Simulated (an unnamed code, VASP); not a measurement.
# AlIn2N3 in two plane-wave programs, part 2 of 2

Aim: how closely do two programs agree when they are given the same cell, functional and k mesh? The cell is taken from a series of runs on this material, whose earlier steps may have relaxed, scaled, displaced or heated it; both programs get it as it stands.

VASP 6.6.1 and the unnamed code.

So far: Set-up; the unnamed code: G0W0 gap, HSE06 form with 5 % exact exchange, screening 0.2078 1/A.

### 3. VASP: G0W0 gap, HSE06 form with 5 % exact exchange, screening 0.2078 1/A

Level of this step: G0W0 on HSE06; plane waves and PAW (Al_GW, In_d_GW, N_GW) (VASP).

The same cell, functional and mesh now go to VASP, with its own data sets.

Lines of VASP's logs that name or quote its potential files are left out.

The run reads the wave functions of an earlier VASP run, which isn't shown here.

Input file INCAR:

```
SYSTEM = AlIn2N3
PREC = Accurate
ENCUT = 450
ISMEAR = 0
SIGMA = 0.01
LREAL = .FALSE.
LHFCALC = .TRUE.
AEXX = 0.25
GGA = PE
HFSCREEN = 0.2
LASPH = .TRUE.
NBANDS = 744
PRECFOCK = Fast
ALGO = EVGW0
NELMGW = 1
ENCUTGW = 150
NOMEGA = 64
NBANDSGW = 56
LWAVE = .FALSE.
LCHARG = .FALSE.
```

Input file POSCAR:

```
AlIn2N3
1.0
    5.1481021059     -2.9628729689      0.0000000000
    5.1481021059      2.9628729689      0.0000000000
    0.0000000000      0.0000000000      5.5000380000
Al In N
2 4 6
Direct
    0.3412430000      0.6587570000      0.9892180000
    0.6587570000      0.3412430000      0.4892180000
    0.9882950000      0.3354130000      0.9871210000
    0.6645870000      0.0117050000      0.9871210000
    0.0117050000      0.6645870000      0.4871210000
    0.3354130000      0.9882950000      0.4871210000
    0.9688550000      0.3329590000      0.3856370000
    0.6670410000      0.0311450000      0.3856370000
    0.0311450000      0.6670410000      0.8856370000
    0.3329590000      0.9688550000      0.8856370000
    0.3686430000      0.6313570000      0.3372660000
    0.6313570000      0.3686430000      0.8372660000
```

Input file KPOINTS:

```
Automatic mesh
0
Gamma
3 3 2
0 0 0
```

Potentials, in the order of the species: Al_GW, In_d_GW and N_GW (PBE family, release 64).

The run is started by

```sh
> mpirun -np 8 vasp_std
```

Numbers of over 12 decimals in the logs are rounded to 6 here.

The program printed:

```text
[banner, memory and clock lines left out]
running    8 mpi-ranks, on    1 nodes
 distrk:  each k-point on    8 cores,    1 groups
 distr:  one band on    1 cores,    8 groups

 POSCAR found type information on POSCAR AlInN
 POSCAR found :  3 types and      12 ions
|                                                                             |
|           W    W    AA    RRRRR   N    N  II  N    N   GGGG   !!!           |
|           W    W   A  A   R    R  NN   N  II  NN   N  G    G  !!!           |
|           W    W  A    A  R    R  N N  N  II  N N  N  G       !!!           |
|           W WW W  AAAAAA  RRRRR   N  N N  II  N  N N  G  GGG   !            |
|           WW  WW  A    A  R   R   N   NN  II  N   NN  G    G                |
|           W    W  A    A  R    R  N    N  II  N    N   GGGG   !!!           |
|                                                                             |
|     For optimal performance we recommend to set                             |
|       NCORE = 2 up to number-of-cores-per-socket                            |
|     NCORE specifies how many cores store one orbital (NPAR=cpu/NCORE).      |
|     This setting can greatly improve the performance of VASP for DFT.       |
|     The default, NCORE=1 might be grossly inefficient on modern             |
|     multi-core architectures or massively parallel machines. Do your [...]  |
|     Unfortunately you need to use the default for GW and RPA                |
|     calculations (for HF NCORE is supported but not extensively tested      |
|     yet).                                                                   |
|                                                                             |

|                                                                             |
|           W    W    AA    RRRRR   N    N  II  N    N   GGGG   !!!           |
|           W    W   A  A   R    R  NN   N  II  NN   N  G    G  !!!           |
|           W    W  A    A  R    R  N N  N  II  N N  N  G       !!!           |
|           W WW W  AAAAAA  RRRRR   N  N N  II  N  N N  G  GGG   !            |
|           WW  WW  A    A  R   R   N   NN  II  N   NN  G    G                |
|           W    W  A    A  R    R  N    N  II  N    N   GGGG   !!!           |
|                                                                             |
|     The default for ENCUTGWSOFT is different in this version of VASP.       |
|     please manually set ENCUTGWSOFT =150 in the INCAR file.                 |
|                                                                             |

 LDA part: xc-table for (Slater+PW92), standard interpolation
 found WAVECAR, reading the header
 POSCAR, INCAR and KPOINTS ok, starting setup
 FFT: planning ... GRIDC
 FFT: planning ... GRID_SOFT
 FFT: planning ... GRID
 reading WAVECAR
 the WAVECAR file was read successfully
 initial charge from wavefunction

 The Fermi energy was updated, please check that it is located mid-gap
 values below the HOMO (VB) or above the LUMO (CB) will cause erroneous energies
 E-fermi :   4.7099

 calculate exact exchange contribution
 the WAVEDER file was read successfully
energies w=
    0.000    0.000    0.474    0.000    0.946    0.000    1.417    0.000
    1.884    0.000    2.348    0.000    2.807    0.000    3.260    0.000
    3.708    0.000    4.150    0.000    4.585    0.000    5.015    0.000
    5.439    0.000    5.857    0.000    6.269    0.000    6.677    0.000
    7.081    0.000    7.481    0.000    7.878    0.000    8.273    0.000
    8.666    0.000    9.059    0.000    9.452    0.000    9.846    0.000
   10.243    0.000   10.642    0.000   11.045    0.000   11.455    0.000
   11.870    0.000   12.294    0.000   12.727    0.000   13.172    0.000
   13.629    0.000   14.101    0.000   14.590    0.000   15.098    0.000
   15.628    0.000   16.184    0.000   16.769    0.000   17.386    0.000
   18.041    0.000   18.739    0.000   19.487    0.000   20.291    0.000
   21.162    0.000   22.109    0.000   23.147    0.000   24.290    0.000
   25.559    0.000   26.979    0.000   28.580    0.000   30.403    0.000
   32.499    0.000   34.938    0.000   37.815    0.000   41.259    0.000
   45.457    0.000   50.688    0.000   57.381    0.000   66.242    0.000
   78.510    0.000   96.590    0.000  125.830    0.000  181.022    0.000
 responsefunction array rank=     736
 LDA part: xc-table for (Slater+PW92), standard interpolation

 allocating   8 responsefunctions rank=   736
 shmem allocating  64 responsefunctions rank=   736
 response function shared by NCSHMEM nodes    1
 Doing            8  frequencies on each core in blocks of           64
NQ=   1    0.0000    0.0000    0.0000,
|.........|.........|.........|.........|.........|.........|.........|.........
 performed       1775000 updates of chi_q(r,r)
 total number of BLAS operations       6742.65 Gflops
NQ=   2    0.3333    0.0000    0.0000,
|.........|.........|.........|.........|.........|.........|.........|.........
 performed       4383000 updates of chi_q(r,r)
 total number of BLAS operations      16910.42 Gflops
NQ=   3    0.3333    0.3333    0.0000,
|.........|.........|.........|.........|.........|.........|.........|.........
 performed       6658000 updates of chi_q(r,r)
 total number of BLAS operations      25829.95 Gflops
NQ=   4   -0.3333    0.3333    0.0000,
|.........|.........|.........|.........|.........|.........|.........|.........
 performed       8766000 updates of chi_q(r,r)
 total number of BLAS operations      34819.92 Gflops
NQ=   5    0.0000    0.0000    0.5000,
|.........|.........|.........|.........|.........|.........|.........|.........
 performed      10541000 updates of chi_q(r,r)
 total number of BLAS operations      41195.82 Gflops
NQ=   6    0.3333    0.0000    0.5000,
|.........|.........|.........|.........|.........|.........|.........|.........
 performed      13149000 updates of chi_q(r,r)
 total number of BLAS operations      51363.59 Gflops
NQ=   7    0.3333    0.3333    0.5000,
|.........|.........|.........|.........|.........|.........|.........|.........
 performed      15424000 updates of chi_q(r,r)
 total number of BLAS operations      60232.23 Gflops
NQ=   8   -0.3333    0.3333    0.5000,
|.........|.........|.........|.........|.........|.........|.........|.........
 performed      17532000 updates of chi_q(r,r)
 total number of BLAS operations      68171.13 Gflops
 resolving degeneracies of screened two electron integrals

 calculate QP shifts <psi_nk| G(iteration)W_0 |psi_nk>: iteration 1
 entering main loop
```

Parts of OUTCAR (step 3):

```text
ion  position               nearest neighbor table
   1  0.341  0.659  0.989-   9 1.90  10 1.90  12 1.91  11 1.92
   2  0.659  0.341  0.489-   7 1.90   8 1.90  11 1.91  12 1.92
   3  0.988  0.335  0.987-   9 2.18  10 2.18  12 2.19   7 2.20
   4  0.665  0.012  0.987-  10 2.18   9 2.18  12 2.19   8 2.20
   5  0.012  0.665  0.487-   7 2.18   8 2.18  11 2.19   9 2.20
   6  0.335  0.988  0.487-   8 2.18   7 2.18  11 2.19  10 2.20
   7  0.969  0.333  0.386-   2 1.90   5 2.18   6 2.18   3 2.20
   8  0.667  0.031  0.386-   2 1.90   6 2.18   5 2.18   4 2.20
   9  0.031  0.667  0.886-   1 1.90   3 2.18   4 2.18   5 2.20
  10  0.333  0.969  0.886-   1 1.90   4 2.18   3 2.18   6 2.20
  11  0.369  0.631  0.337-   2 1.91   1 1.92   5 2.19   6 2.19
  12  0.631  0.369  0.837-   1 1.91   2 1.92   3 2.19   4 2.19

  LATTYP: Found a base centered orthorhombic cell.
 ALAT       =     5.9257459378
 B/A-ratio  =     1.7375372350
 C/A-ratio  =     0.9281596035

 Subroutine GETGRP returns: Found  4 space group operations
 (whereof  2 operations were pure point group operations)

The static configuration has the point symmetry C_1h.
 The point group associated with its full space group is C_2v.

 Found      8 irreducible k-points:

   k-points           NKPTS =      8   k-points in BZ     NKDIM =     18   number of bands    NBANDS=    744

   dimension x,y,z NGX =    42 NGY =   42 NGZ =   40
   dimension x,y,z NGXF=    84 NGYF=   84 NGZF=   80

   ENCUT  =  450.0 eV  33.07 Ry    5.75 a.u.  10.27 10.27  9.51*2*pi/ulx,y,z

   NELECT =      88.0000    total number of electrons

  energy-cutoff  :      450.00
  volume of cell :      167.79
      direct lattice vectors                 reciprocal lattice vectors
     5.148102106 -2.962872969  0.000000000     0.097123171 -0.168755126  0.000000000
     5.148102106  2.962872969  0.000000000     0.097123171  0.168755126  0.000000000
     0.000000000  0.000000000  5.500038000     0.000000000  0.000000000  0.181816926

 k-points in reciprocal lattice and weights: Automatic mesh
   0.00000000  0.00000000  0.00000000       0.056
   0.33333333  0.00000000  0.00000000       0.222
   0.33333333  0.33333333  0.00000000       0.111
  -0.33333333  0.33333333  0.00000000       0.111
   0.00000000  0.00000000  0.50000000       0.056
   0.33333333  0.00000000  0.50000000       0.222
   0.33333333  0.33333333  0.50000000       0.111
  -0.33333333  0.33333333  0.50000000       0.111

 E-fermi :   4.7099

 QP shifts <psi_nk| G(iteration)W_0 |psi_nk>: iteration 1
 for sc-GW calculations column KS-energies equals QP-energies in previous step
 and V_xc(KS)=  KS-energies - (<T + V_ion + V_H > + <T+V_H+V_ion>^1  + <V_x>^1)
 k-point   1 :       0.0000    0.0000    0.0000
  band No.  KS-energies  QP-energies   sigma(KS)   V_xc(KS)     V^pw_x(r,r')   Z            occupation Imag(sigma)
    ...
     41       3.1110       3.0749     -16.8651     -16.8180     -19.5929       0.7648       2.0000       0.0685
     42       3.6802       3.6759     -17.3600     -17.3543     -20.1565       0.7639       2.0000       0.0692
     43       3.7360       3.7498     -17.3627     -17.3807     -20.0207       0.7670       2.0000       0.0671
     44       3.7443       3.7630     -17.4588     -17.4832     -20.1407       0.7669       2.0000       0.0685
     45       5.6754       5.9175     -11.8573     -12.1606      -8.5831       0.7982       0.0000      -0.0275
     46       8.4493       8.6490     -11.1079     -11.3571      -6.9850       0.8018       0.0000      -0.0286
     47       9.8816       9.9254      -9.1319      -9.1862      -5.0180       0.8060       0.0000      -0.0434
     48      10.1992      10.1957      -8.7348      -8.7305      -4.5956       0.8089       0.0000      -0.0450
    ...

 k-point   2 :       0.3333    0.0000    0.0000
  band No.  KS-energies  QP-energies   sigma(KS)   V_xc(KS)     V^pw_x(r,r')   Z            occupation Imag(sigma)
    ...
     41       2.5594       2.5016     -16.3876     -16.3116     -19.1883       0.7601       2.0000       0.0708
     42       2.9613       2.9148     -16.5194     -16.4585     -19.1881       0.7638       2.0000       0.0684
     43       3.3847       3.3772     -17.1208     -17.1110     -19.8682       0.7644       2.0000       0.0683
     44       3.4062       3.3865     -17.0967     -17.0709     -19.8878       0.7634       2.0000       0.0687
     45       7.4721       7.7827     -12.8397     -13.2348      -9.4327       0.7863       0.0000      -0.0278
     46       9.4694       9.7649     -12.4152     -12.7930      -8.2698       0.7822       0.0000      -0.0351
     47       9.6608       9.9457     -12.3055     -12.6691      -8.0589       0.7838       0.0000      -0.0334
     48      10.2445      10.4213     -10.8568     -11.0792      -6.5906       0.7948       0.0000      -0.0374
    ...

 k-point   3 :       0.3333    0.3333    0.0000
  band No.  KS-energies  QP-energies   sigma(KS)   V_xc(KS)     V^pw_x(r,r')   Z            occupation Imag(sigma)
    ...
     41       2.7416       2.7009     -16.6936     -16.6402     -19.5449       0.7614       2.0000       0.0701
     42       2.7514       2.6956     -16.5320     -16.4588     -19.2833       0.7621       2.0000       0.0683
     43       3.4231       3.4171     -17.0355     -17.0276     -19.7236       0.7651       2.0000       0.0674
     44       3.4413       3.4227     -17.0790     -17.0546     -19.8598       0.7636       2.0000       0.0687
     45       7.4613       7.7695     -12.8070     -13.1985      -9.4048       0.7872       0.0000      -0.0278
     46       9.4417       9.7192     -12.1185     -12.4709      -7.9006       0.7875       0.0000      -0.0320
     47       9.6090       9.9024     -12.3862     -12.7614      -8.2265       0.7820       0.0000      -0.0363
     48       9.9504      10.1800     -11.3868     -11.6779      -7.1476       0.7888       0.0000      -0.0366
    ...

 k-point   4 :      -0.3333    0.3333    0.0000
  band No.  KS-energies  QP-energies   sigma(KS)   V_xc(KS)     V^pw_x(r,r')   Z            occupation Imag(sigma)
    ...
     41       2.9090       2.8582     -16.4105     -16.3438     -19.1360       0.7611       2.0000       0.0687
     42       2.9489       2.9329     -17.0130     -16.9920     -19.9418       0.7610       2.0000       0.0690
     43       3.2223       3.1994     -16.9516     -16.9216     -19.6936       0.7639       2.0000       0.0683
     44       3.6181       3.6206     -17.1265     -17.1297     -19.7251       0.7670       2.0000       0.0682
     45       8.6493       8.9579     -12.7002     -13.0934      -8.7926       0.7847       0.0000      -0.0318
     46       8.7145       9.0027     -12.4051     -12.7714      -8.4564       0.7869       0.0000      -0.0326
     47       8.9890       9.2087     -11.3968     -11.6742      -7.4121       0.7921       0.0000      -0.0376
     48      10.1124      10.2974     -10.9509     -11.1831      -6.5366       0.7967       0.0000      -0.0319
    ...

[... 4 further parts left out ...]
```

The k-mesh is coarse for exact exchange; levels may shift by about 0.1 eV on a finer one.

### 4. Side by side

Known differences besides the potentials themselves: exact exchange at q = 0 is treated differently, which shows on coarse meshes; VASP keeps PBE cores, the unnamed code makes them for the functional; fixed occupations in the unnamed code, narrow Gaussian smearing in VASP; the cutoff is 420 eV in the unnamed code and 450 eV in VASP; the unnamed code integrates over frequency by contour deformation, VASP on a grid of NOMEGA points; the unnamed code's G0W0 levels solve the quasiparticle equation, VASP's are linearised. Total energies have different zeros and are not compared.

Compared:

| quantity | unnamed code | VASP | difference |
| --- | --- | --- | --- |
| G0W0 gap on the mesh (eV) | 1.63 | 2.15 | -0.53 |
| Kohn-Sham gap under it (eV) | 1.07 | 1.93 | -0.86 |

### 5. Summary of results

```json
{"difference in G0W0 gap on the mesh (G0W0 gap, HSE06 form with 5 % exact exchange, screening 0.2078 1/A)": "-0.53 eV"}
```

The difference in G0W0 gap on the mesh is -0.53 eV (G0W0 gap, HSE06 form with 5 % exact exchange, screening 0.2078 1/A). Part of the difference in the G0W0 gap can come from VASP's linearised levels. How closely two codes agree says nothing of how well the functional describes the real material.

### Correction: the share of exact exchange, and the frequency grid

The two programs did not start from the same functional. The comparison was meant to have 5 % exact exchange, as the headings say and as the unnamed code was given, but the INCAR of VASP's run of step 3 has AEXX = 0.25. That is a valid input, so VASP had no reason to object, and the first comparison says nothing about the programs. The ground state, the empty bands and the GW step all have to be run again with the right share.

The frequency grid is coarse too. The input set NOMEGA = 64 and nothing else about the grid, which reaches 181 eV with a spacing of 0.40 eV near 10 eV. A coarse grid also brings a wide broadening, because the default CSHIFT goes as OMEGAMAX/NOMEGA, and that shifts the quasiparticle levels.

The rerun takes more frequencies, sets the end of the grid's dense part (OMEGAMAX), and fixes CSHIFT so that grid and broadening can be tested one at a time. After a fresh ground state and empty bands, the GW step runs with these changes:

```diff
-AEXX = 0.25
+AEXX = 0.05
-HFSCREEN = 0.2
+HFSCREEN = 0.2078
-NOMEGA = 64
+NOMEGA = 384
+MAXMEM = 1400
+OMEGAMAX = 30
+CSHIFT = 0.2
```

MAXMEM only caps each rank's memory. Started by `mpirun -np 31 vasp_std`, it gives these band edges in OUTCAR:

```text
 k-point   1 :       0.0000    0.0000    0.0000
  band No.  KS-energies  QP-energies   sigma(KS)   V_xc(KS)     V^pw_x(r,r')   Z            occupation Imag(sigma)
    ...
     44       4.3776       4.0855     -17.3016     -16.8946     -20.0956       0.7177       2.0000       0.0112
     45       5.4492       5.7079     -12.2876     -12.6329      -9.0598       0.7491       0.0000      -0.0718
```

The series that tests it:

| run | NOMEGA | OMEGAMAX (eV) | CSHIFT (eV) | spacing near 10 eV (eV) | gap (eV) |
| --- | --- | --- | --- | --- | --- |
| first run | 64 | default | default | 0.40 | 2.155 |
| with AEXX mended | 64 | default | default | 0.37 | 1.638 |
| test | 192 | 30 | 0.4 | 0.29 | 1.670 |
| test | 192 | 30 | 0.2 | 0.29 | 1.620 |
| rerun | 384 | 30 | 0.2 | 0.15 | 1.622 |
| test | 384 | 30 | 0.1 | 0.15 | 1.612 |

Doubling the grid from 192 to 384 points moves the gap by 2 meV. Halving the broadening from 0.4 to 0.2 eV moves it by 50 meV, and halving it again by 10 meV. That leaves about 0.03 eV of doubt from the frequency integration. The first run was on 8 MPI ranks of AMD EPYC 9R45 (Zen 5), shared host. The new runs used another build of VASP 6.6.1, on 31 MPI ranks of AMD EPYC (Zen 4) in a virtual machine, shared host.

The quasiparticle gap on this mesh is 1.62 eV, not 2.15 eV: the first set-up put it 0.53 eV (33 %) too high. Convergence in the bands, the response cutoff and the k mesh is a separate matter, which this test doesn't settle.

Beside the unnamed code, whose run is unchanged:

| quantity (eV) | unnamed code | VASP, first | VASP, rerun | difference, first | difference, rerun |
| --- | --- | --- | --- | --- | --- |
| G0W0 gap | 1.63 | 2.15 | 1.62 | -0.53 | +0.01 |
| starting gap | 1.07 | 1.93 | 1.07 | -0.86 | 0.00 |

The two programs' G0W0 gaps were 0.53 eV apart, and now are 0.01 eV apart. Most of the first difference came from VASP's set-up.

[Lines on the potential files, build, host, timing and source positions are cut from VASP's logs without a mark.]

[Logs are printed without paths, hosts, clocks, repeated set-up lines and the standing remarks that a program may print on its own settings, such as how far it seeks lower states.]

[Hosts, paths, dates, database ids (printed as entryN), source tags and the programs' standing remarks are cut or masked in the printed files.]
